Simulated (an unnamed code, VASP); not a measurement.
# ZrS2 in two plane-wave programs, part 3 of 3

One calculation is typed for both programs; each brings its own data sets and cutoff. How far apart do they land? The cell is taken from a series of runs on this material, whose earlier steps may have relaxed, scaled, displaced or heated it; both programs get it as it stands.

VASP 6.6.1 and the unnamed code.

So far: Starting point; VASP: zone-centre phonons, LDA.

## Step 3: unnamed code: zone-centre phonons, LDA

Level of this step: the unnamed code beside VASP: Kohn-Sham DFT, plane waves, LDA (unnamed code).

The unnamed code runs on its default PAW (the set named soft_2) files.

The same cell, functional (in two slightly different forms) and mesh now go to the unnamed code, which takes its cutoff from its data sets.

Input file input.yaml:

```yaml
crystal:
  lattice:
    - [3.5966048044, 0.0, 0.0]
    - [-1.7983024022, 3.1147511279, 0.0]
    - [0.0, 0.0, 5.6381055781]
  atoms:
    - { symbol: Zr, position: [0.0, 0.0, 0.0] }
    - { symbol: S, position: [0.66666667, 0.33333333, 0.7424126878] }
    - { symbol: S, position: [0.33333333, 0.66666667, 0.2575873122] }
hamiltonian:
  xc: lda
  pseudopotentials: { kind: paw }
kpoints:
  mp_grid: { grid: [7, 7, 4] }
scf:
  occupations: { method: fixed }
phonons:
  method: dfpt
  qpoints: [[0, 0, 0]]
  dielectric: true
  rigid_motions: translations
```

Command:

```sh
> dft run input.yaml --threads 4 --pin off --max-ram 9216MiB --backend cpu --events-out ev --progress --plain --runs-dir out
```

Numbers of over 12 decimals in the logs are rounded to 6 here.

What it wrote:

```text
Engine: dft, aarch64-unknown-linux-gnu
Pseudopotentials: kind: paw
Pseudopotential: Zr, paw, valence charge 12, recommended cutoff 420 eV (normal), Zr.paw
Pseudopotential: S, paw, valence charge 6, recommended cutoff 420 eV (normal), S.paw
Functional definition: SPW92
  exchange = slater_x
  correlation = pw_c
Crystal: 3 atoms, lattice volume = 63.161 Å³
Basis set: ecut = 420 eV, 1231 PW (Γ), exchange–correlation on 50×50×80 points (8 copies of the dense FFT grid, shifted against one another)
Bands: 16, of which v1, the nominal top of the filled ones, is band 12 counted from 1 (11 counted from 0)
Symmetry: 12 space group operations
k-points: 60 of 196 (irreducible under 2 space group operations, time reversal used)
Non-local potential: Zr, projectors of the file, l = 0: 3, l = 1: 2, l = 2: 2, l = 3: 2
Non-local potential: S, projectors of the file, l = 0: 2, l = 1: 2, l = 2: 2
PAW form: soft (Blöchl's): semilocal exchange-correlation on the pseudo side does not see the compensation charge
PAW frozen core: Zr, regenerated for the run's functional, and the local potential with it (the file was generated under x = pbe(κ = 0.804, μ = 0.219515), c = pbe(β = 0.066725))
PAW frozen core: S, regenerated for the run's functional, and the local potential with it (the file was generated under x = pbe(κ = 0.804, μ = 0.219515), c = pbe(β = 0.066725))
PAW one-centre angular grid: Zr, 590 points (default); XC on 64 Gauss nodes
PAW one-centre angular grid: S, 110 points (default); XC on 64 Gauss nodes
Initial density: superposition of atomic densities (neutral atoms: chi_scale 0, normalization atom), corrected by the library's trained network
Initial wavefunctions: pseudopotential atomic-orbital guess
Functional: x = slater, c = lda
SCF iter   1: F=—  HF=-5821.277626 eV  |F-HF|=—  |Δ(HF+E_count)|=         —  Δρ=6.49e-3  dr2=3.74e-2  ethr=1.77e-3  ⟨swp⟩=4.7  Hψ=4696  notcnv=0  defer=93
preconditioner: auto → Resta (q_TF=auto, 2.322 Å⁻¹)  ε∞=6.6  [insulator: Δε(μ)=0.442 eV  Ē_g=7.881 eV  n_scr=22 (ndim 8)  ℏωp=18.7 eV  f_vac=0.007  ε∞_Penn≈6.6]
SCF iter   2: F=—  HF=-5821.270881 eV  |F-HF|=—  |Δ(HF+E_count)|=   6.74e-3  Δρ=2.95e-3  dr2=2.71e-3  ethr=1.56e-4  ⟨swp⟩=2.0  Hψ=1558  notcnv=0  defer=120
SCF iter   3: F=—  HF=-5821.270422 eV  |F-HF|=—  |Δ(HF+E_count)|=   4.59e-4  Δρ=1.27e-3  dr2=6.41e-4  ethr=1.13e-5  ⟨swp⟩=1.0  Hψ=960  notcnv=0  defer=120
SCF iter   4: F=—  HF=-5821.270337 eV  |F-HF|=—  |Δ(HF+E_count)|=   8.55e-5  Δρ=1.36e-4  dr2=2.15e-5  ethr=2.67e-6  ⟨swp⟩=1.6  Hψ=1194  notcnv=0
SCF iter   5: F=—  HF=-5821.270338 eV  |F-HF|=—  |Δ(HF+E_count)|=   1.14e-6  Δρ=3.62e-5  dr2=9.97e-7  ethr=8.98e-8  ⟨swp⟩=2.4  Hψ=1442  notcnv=0
SCF iter   6: F=—  HF=-5821.270337 eV  |F-HF|=—  |Δ(HF+E_count)|=   2.45e-7  Δρ=5.27e-6  dr2=2.40e-8  ethr=4.15e-9  ⟨swp⟩=2.0  Hψ=1408  notcnv=0
SCF iter   7: F=—  HF=-5821.270337 eV  |F-HF|=—  |Δ(HF+E_count)|=   9.49e-9  Δρ=1.03e-6  dr2=9.46e-10  ethr=1.00e-10  ⟨swp⟩=2.4  Hψ=1461  notcnv=0
SCF iter   8: F=-5821.270337 eV  HF=-5821.270337 eV  |F-HF|=0.00e0  |Δ(HF+E_count)|=  2.76e-10  Δρ=2.38e-7  dr2=4.08e-11  ethr=1.00e-12  ⟨swp⟩=7.0  Hψ=5344  notcnv=0
SCF 1 converged in 8 iterations: F = -5821.270337 eV  dr2 = 4.08e-11
  greatest PAW one-centre occupation: 0.997 electrons in one spin orbital (limit 2), on the Zr atom at site 0 (counted from 0), in its partial waves of l = 0
NSCF: frozen V_eff on 23 k-points
DFPT response loops at Γ: preconditioner auto → Resta (q_TF=auto, 2.322 Å⁻¹)  ε∞=10.8 (no band partly filled); β = 1.00, the filter's whole step (`scf.mixing.beta` (0.50) is not read by the response loops at its default; to damp them type it under 1.00, their step now; it binds the ground state too); Broyden in place of MSR1
── the response to a field inside a basis, on 12×12×8 k-points: an SCF that follows is theirs, and a resumed run solves both again ──
Bands: 13, of which v1, the nominal top of the filled ones, is band 12 counted from 1 (11 counted from 0)
k-points: 312 of 1152 (irreducible under 4 space group operations)
Initial density: handed on by an earlier stage of this run
Initial wavefunctions: pseudopotential atomic-orbital guess (no wavefunctions were taken with the density)
Eigensolver: Dense (312 Hₖ)
SCF iter   1: F=—  HF=-5821.274339 eV  |F-HF|=—  |Δ(HF+E_count)|=         —  Δρ=2.79e-4  dr2=7.94e-5  ethr=1.00e-1
preconditioner: auto → Resta (q_TF=auto, 2.322 Å⁻¹)  ε∞=9.7  [insulator: Δε(μ)=0.552 eV  Ē_g=6.319 eV  n_scr=22 (ndim 8)  ℏωp=18.7 eV  f_vac=0.004  ε∞_Penn≈9.7]
SCF iter   2: F=—  HF=-5821.274321 eV  |F-HF|=—  |Δ(HF+E_count)|=   1.77e-5  Δρ=1.06e-4  dr2=4.92e-6  ethr=3.31e-7
SCF iter   3: F=—  HF=-5821.274320 eV  |F-HF|=—  |Δ(HF+E_count)|=   1.10e-6  Δρ=4.38e-5  dr2=8.01e-7  ethr=2.05e-8
SCF iter   4: F=-5821.274320 eV  HF=-5821.274320 eV  |F-HF|=8.59e-10  |Δ(HF+E_count)|=   1.67e-7  Δρ=4.69e-6  dr2=1.27e-8  ethr=3.34e-9
SCF 1 converged in 4 iterations: F = -5821.274320 eV  dr2 = 1.27e-8
DFPT response loops at Γ: preconditioner auto → Resta (q_TF=auto, 2.322 Å⁻¹)  ε∞=10.4 (no band partly filled); β = 1.00, the filter's whole step (`scf.mixing.beta` (0.50) is not read by the response loops at its default; to damp them type it under 1.00, their step now; it binds the ground state too); Broyden in place of MSR1
WARN: field response: ε∞ stands inside a basis, on 12×12×8 points; the force constants stand on the 7×7×4 k-mesh, whose period is 10.60 times the interband length at k = (0.0000, 0.0000, 0.0000), direct gap 1.271 eV, under 14: take them and everything formed from them as unconverged, and compare with a denser kpoints.mp_grid
SCF converged after 8 iterations
Free energy (F): -5821.270337 eV
Harris-Foulkes:  -5821.270337 eV  (|F-HF|=0.00e0)
Internal energy: -5821.270337 eV  (E = F + TS)
E sigma→0 (E₀):  -5821.270337 eV
Fermi energy:    8.116038 eV
--- Per-component energies (eV) ---
  E_band       = -145.947833
  E_kinetic    = 549.905175
  E_local      = -1198.058039  (includes V_loc(G=0)·N_el)
  E_nonlocal   = 141.044736
  E_hartree    = 411.517930
  E_xc         = -354.620106
  E_vxc        = -368.140447  (∫ρ·V_xc dr)
  E_paw        = -3986.190808  (= ΣΔE_a)
  E_vpaw       = -93.735079  (= ΣTr[D̂ρ^β])
  E_aug_tail   = 0.000025  (compensation charges beyond the density's cutoff)
  E_ewald      = -1385.546046
  E_core_change = 0.676796  (= ΣΔE_core)
  E_smearing   = -0.000000  (= −TS)
  E_closure    = -0.000000  (closes the sum)
  Σ components = -5821.270337   (vs F -5821.270337, Δ=0.00e0)
--- Band table (eV; the first three rows and the last of 60) ---
  k-point 0: bands = [... 8 lower, 5.0017, 7.8586, 7.8586, 8.1160, 9.3870, 9.3870, 10.0745, 12.7223]
  k-point 1: bands = [... 8 lower, 5.0351, 7.0162, 7.7366, 7.7366, 9.3559, 9.3559, 10.4135, 13.0221]
  k-point 2: bands = [... 8 lower, 5.0704, 5.7147, 7.6196, 7.6196, 9.3236, 9.3236, 10.5448, 13.3558]
  k-point 59: bands = [... 8 lower, 5.2054, 5.6712, 5.8589, 6.4857, 9.6404, 10.4461, 11.4978, 12.8567]
--- Phonons (Γ-DFPT): 4 representative perturbations + reference, on 60 of 196 k-points (Σ response iterations 12) ---
  k mesh reduced under 2 symmetry operations, with k and −k counted as one. Each operation leaves every solved perturbation unchanged. A smaller set is not considered because the run solves the response to a homogeneous field
  ASR residual: 1.919e-4 → 0.000e0 eV/Å²; symmetrization residual: 2.242e-6 eV/Å²
  ASR residual per site (eV/Å²): 1.92e-4 5.54e-5 5.54e-5
  Γ frequencies (cm⁻¹): 0.00 0.00 0.00 158.01 158.01 254.61 254.61 321.17 325.71
  ε∞ (high-frequency dielectric tensor):
       13.187626     0.000000     0.000000
        0.000000    13.187626    -0.000000
        0.000000    -0.000000     7.590837
  ε⁰ (static dielectric tensor: ions relaxed, cell fixed):
       54.191504     0.000000     0.000000
        0.000000    54.191504     0.000000
        0.000000     0.000000     8.573209
  ε⁰ − ε∞ (ionic part):
       41.003878     0.000000     0.000000
        0.000000    41.003878     0.000000
        0.000000     0.000000     0.982372
  softest optical mode at Γ: 158.01 cm⁻¹; the repairs (sum rule, projections) moved no ω² at Γ by more than (0.86 cm⁻¹)²
  Born effective charges Z* (e; rows j = field, columns β = displacement):
    site 0:
         7.03412    0.00000    0.00000
         0.00000    7.03412    0.00000
         0.00000    0.00000    2.24434
    site 1:
        -3.51706    0.00000   -0.00000
         0.00000   -3.51706   -0.00000
        -0.00000   -0.00000   -1.12217
    site 2:
        -3.51706   -0.00000    0.00000
        -0.00000   -3.51706   -0.00000
         0.00000   -0.00000   -1.12217
  Z* charge neutrality: 5.253e-3 e pre-enforcement
  solved inside a basis spanned on kpoints, on 12×12×8 k-points, its susceptibility summed on 18×18×10: ε∞ is read to err by 5.8e-2, Z* by 6.7e-2 e (field_mesh: kpoints solves on kpoints); Z* is corrected for what the basis lacks
  optical modes at Γ without the LO–TO term, one row a degenerate level:
      ω (cm⁻¹)  modes    IR ((D/Å)²/amu)
        158.01      2            60.6328
        254.61      2             0.0000
        321.17      1             0.0000
        325.71      1             3.0863
  optical modes at Γ + LO–TO along q̂ = [1.0000, 0.0000, 0.0000]:
      ω (cm⁻¹)  modes    IR ((D/Å)²/amu)
        158.01      1            30.3164
        254.61      2             0.0000
[...]
optical modes at Γ + LO–TO along q̂ = [0.0000, 1.0000, 0.0000]:
      ω (cm⁻¹)  modes    IR ((D/Å)²/amu)
[...]
254.61      2             0.0000
        320.31      1            30.3164
        321.17      1             0.0000
        325.71      1             3.0863
  optical modes at Γ + LO–TO along q̂ = [0.0000, 0.0000, 1.0000]:
      ω (cm⁻¹)  modes    IR ((D/Å)²/amu)
        158.01      2            60.6328
        254.61      2             0.0000
        321.17      1             0.0000
        346.15      1             3.0863
--- Phonons (arbitrary-q DFPT): 1 explicit q-point ---
  q = [0, 0, 0] (of the zone-centre solve; hermiticity 2.83e-7, symmetrization 8.72e-8): -0.00 0.00 0.00 158.01 158.01 254.61 254.61 321.17 325.71
  sum rule: each row above includes the acoustic sum rule's correction from the zone centre's row sums; it moved no ω² by more than (0.76 cm⁻¹)²
```

It took 53 s on 4 threads of Arm Neoverse V1, shared host; peak memory 1.2 GiB.

## Step 4: Comparison

Known differences besides the potentials themselves: fixed occupations in the unnamed code, narrow Gaussian smearing in VASP; VASP's response is taken on the typed mesh, the unnamed code refines its own for the field response alone; the cutoff is 420 eV in the unnamed code and 400 eV in VASP; VASP's log shows a relativistic correction to its local exchange, the unnamed code's none. Total energies have different zeros and are not compared.

The two programs side by side:

```
                                     quantity  unnamed  VASP  difference
                                        ε∞ xx   13.19  15.34    -14.03 %
                                        ε∞ yy   13.19  15.34    -14.03 %
                                        ε∞ zz    7.59   7.69     -1.31 %
Born charge of Zr1 (mean of the diagonal) (e)    5.44   5.89       -0.45
 Born charge of S2 (mean of the diagonal) (e)   -2.72  -2.94       +0.22
                   optical mode 1 to 2 (cm⁻¹)   158.0  159.6     -0.99 %
                   optical mode 3 to 4 (cm⁻¹)   254.6  255.0     -0.14 %
                        optical mode 5 (cm⁻¹)   321.2  321.4     -0.08 %
                        optical mode 6 (cm⁻¹)   325.7  326.4     -0.21 %
```

Modes are paired by rising frequency and degeneracy, not by their patterns, so a pair may still set unlike modes beside each other.

## Step 5: What the set-up changes

Further runs change the set-up of one program: the unnamed code's method, potentials or start, or VASP's data sets, cutoff or form of LDA. The table gives the unnamed code less VASP for each quantity, since a change that brings one quantity closer may part another.

```
                                                                                                      run  ε∞ xx (%)  ε∞ yy (%)  ε∞ zz (%)  optical mode 1 to 2 (%)  optical mode 3 to 4 (%)  optical mode 5 (%)
                                                                                                 as above        -14        -14       -1.3                    -0.99                    -0.14              -0.075
                                                        VASP with GGA = CA, the Perdew-Zunger form of LDA        -14        -14       -1.4                     -1.5                    -0.25               -0.13
VASP with the data sets Zr_sv_GW and S_GW, a cutoff of 560 eV and GGA = CA, the Perdew-Zunger form of LDA        -14        -14       -1.8                     -1.2                    -0.17               -0.12
    VASP with the data sets Zr_sv and S_h, a cutoff of 650 eV and GGA = CA, the Perdew-Zunger form of LDA        -14        -14       -1.6                     -1.7                    -0.23               -0.17
```

## Step 6: What came out

```json
{
 "difference in ε∞ xx (zone-centre phonons, LDA)": "-14 %"
}
```

What this shows: The difference in ε∞ xx is -14 % (zone-centre phonons, LDA), beyond the 5 % picked in this series as the mark of a large difference. Zone-centre phonons, LDA, VASP with GGA = CA, the Perdew-Zunger form of LDA: the difference in optical mode 1 to 2 goes from -0.99 to -1.5 %; the difference in optical mode 3 to 4 goes from -0.14 to -0.25 %; the difference in optical mode 5 goes from -0.075 to -0.13 %. Zone-centre phonons, LDA, VASP with the data sets Zr_sv_GW and S_GW, a cutoff of 560 eV and GGA = CA, the Perdew-Zunger form of LDA: the difference in ε∞ zz goes from -1.3 to -1.8 %; the difference in optical mode 5 goes from -0.075 to -0.12 %. Zone-centre phonons, LDA, VASP with the data sets Zr_sv and S_h, a cutoff of 650 eV and GGA = CA, the Perdew-Zunger form of LDA: the difference in optical mode 1 to 2 goes from -0.99 to -1.7 %; the difference in optical mode 3 to 4 goes from -0.14 to -0.23 %; the difference in optical mode 5 goes from -0.075 to -0.17 %. Such differences can come from data sets, numerical settings and the points named under the comparisons, not from the functional's error against experiment.

## Rerun: too coarse a k mesh for the dielectric tensor

The main run discussed here is shown in an earlier part, not in this one.

The dielectric tensor of VASP's phonon run of ZrS2 at LDA with ENCUT = 400 comes from a 7×7×4 mesh. It converges far more slowly with the k mesh than the energy does, because the transitions with the least energy weigh most and often lie in a small part of the zone. VASP doesn't warn of that, so only denser meshes can show it.

The rerun has a denser mesh (without the modes, to save time). Changes to INCAR:

```diff
-KPAR = 2
+KPAR = 8
-IBRION = 8
```

KPOINTS:

```
Automatic mesh
0
Gamma
21 21 12
0 0 0
```

KPAR shares the k points among the ranks. The runs side by side:

| run | k mesh | ε∞ xx | ε∞ zz |
| --- | --- | --- | --- |
| first run | 7×7×4 | 15.339 | 7.692 |
| the same again | 7×7×4 | 15.339 | 7.692 |
| test | 11×11×6 | 13.544 | 7.589 |
| test | 14×14×8 | 13.296 | 7.578 |
| rerun | 21×21×12 | 13.222 | 7.575 |

The last step of the series changes these results by at most 0.074 in ε∞, which is about how well the rerun is converged in this setting. The first run was on 2 MPI ranks of Intel Xeon 6975P-C (Granite Rapids), shared host. The new runs used another build of VASP 6.6.1, on 8 MPI ranks of AMD EPYC (Zen 3) in a virtual machine, shared host.

The same test was made on these other runs of the study:

| run | quantity | first | rerun |
| --- | --- | --- | --- |
| LDA phonon run, Zr_sv_GW + S_GW, rerun on 21×21×12 | ε∞ xx | 15.320 | 13.214 |
|  | ε∞ zz | 7.730 | 7.612 |
| LDA phonon run, Zr_sv + S_h, rerun on 21×21×12 | ε∞ xx | 15.374 | 13.245 |
|  | ε∞ zz | 7.713 | 7.595 |

ε∞ xx goes from 15.339 to 13.222 (-13.8 %). The new values replace the first ones. Whatever else rests on the first run is still printed as it gave it, and may be off too.

Beside the unnamed code, whose run is unchanged and keeps its own mesh (differences are the unnamed code less VASP):

| quantity | unnamed code | VASP, first | VASP, rerun | difference, first | difference, rerun |
| --- | --- | --- | --- | --- | --- |
| ε∞ xx, LDA phonon run, Zr_sv + S | 13.188 | 15.339 | 13.222 | -2.152 | -0.035 |
| ε∞ zz, LDA phonon run, Zr_sv + S | 7.591 | 7.692 | 7.575 | -0.101 | +0.016 |
| mean Born charge of the first Zr (e), LDA phonon run, Zr_sv + S | 5.438 | 5.885 | 5.457 | -0.448 | -0.019 |
| mean Born charge of the first S (e), LDA phonon run, Zr_sv + S | -2.719 | -2.943 | -2.728 | +0.224 | +0.009 |
| mean Born charge of the first S (e), LDA phonon run, Zr_sv_GW + S_GW | -2.719 | -2.940 | -2.723 | +0.221 | +0.005 |
| mean Born charge of the first S (e), LDA phonon run, Zr_sv + S_h | -2.719 | -2.941 | -2.727 | +0.222 | +0.008 |

The rerun lies closer to the unnamed code in every row, so VASP's set-up was at least part of the first difference there.

[Lines on the potential files, build, host, timing and source positions are cut from VASP's logs without a mark.]

[Logs are printed without paths, hosts, clocks, repeated set-up lines and the standing remarks that a program may print on its own settings, such as how far it seeks lower states.]

[Hosts, paths, dates, database ids (printed as entryN), source tags and the programs' standing remarks are cut or masked in the printed files.]
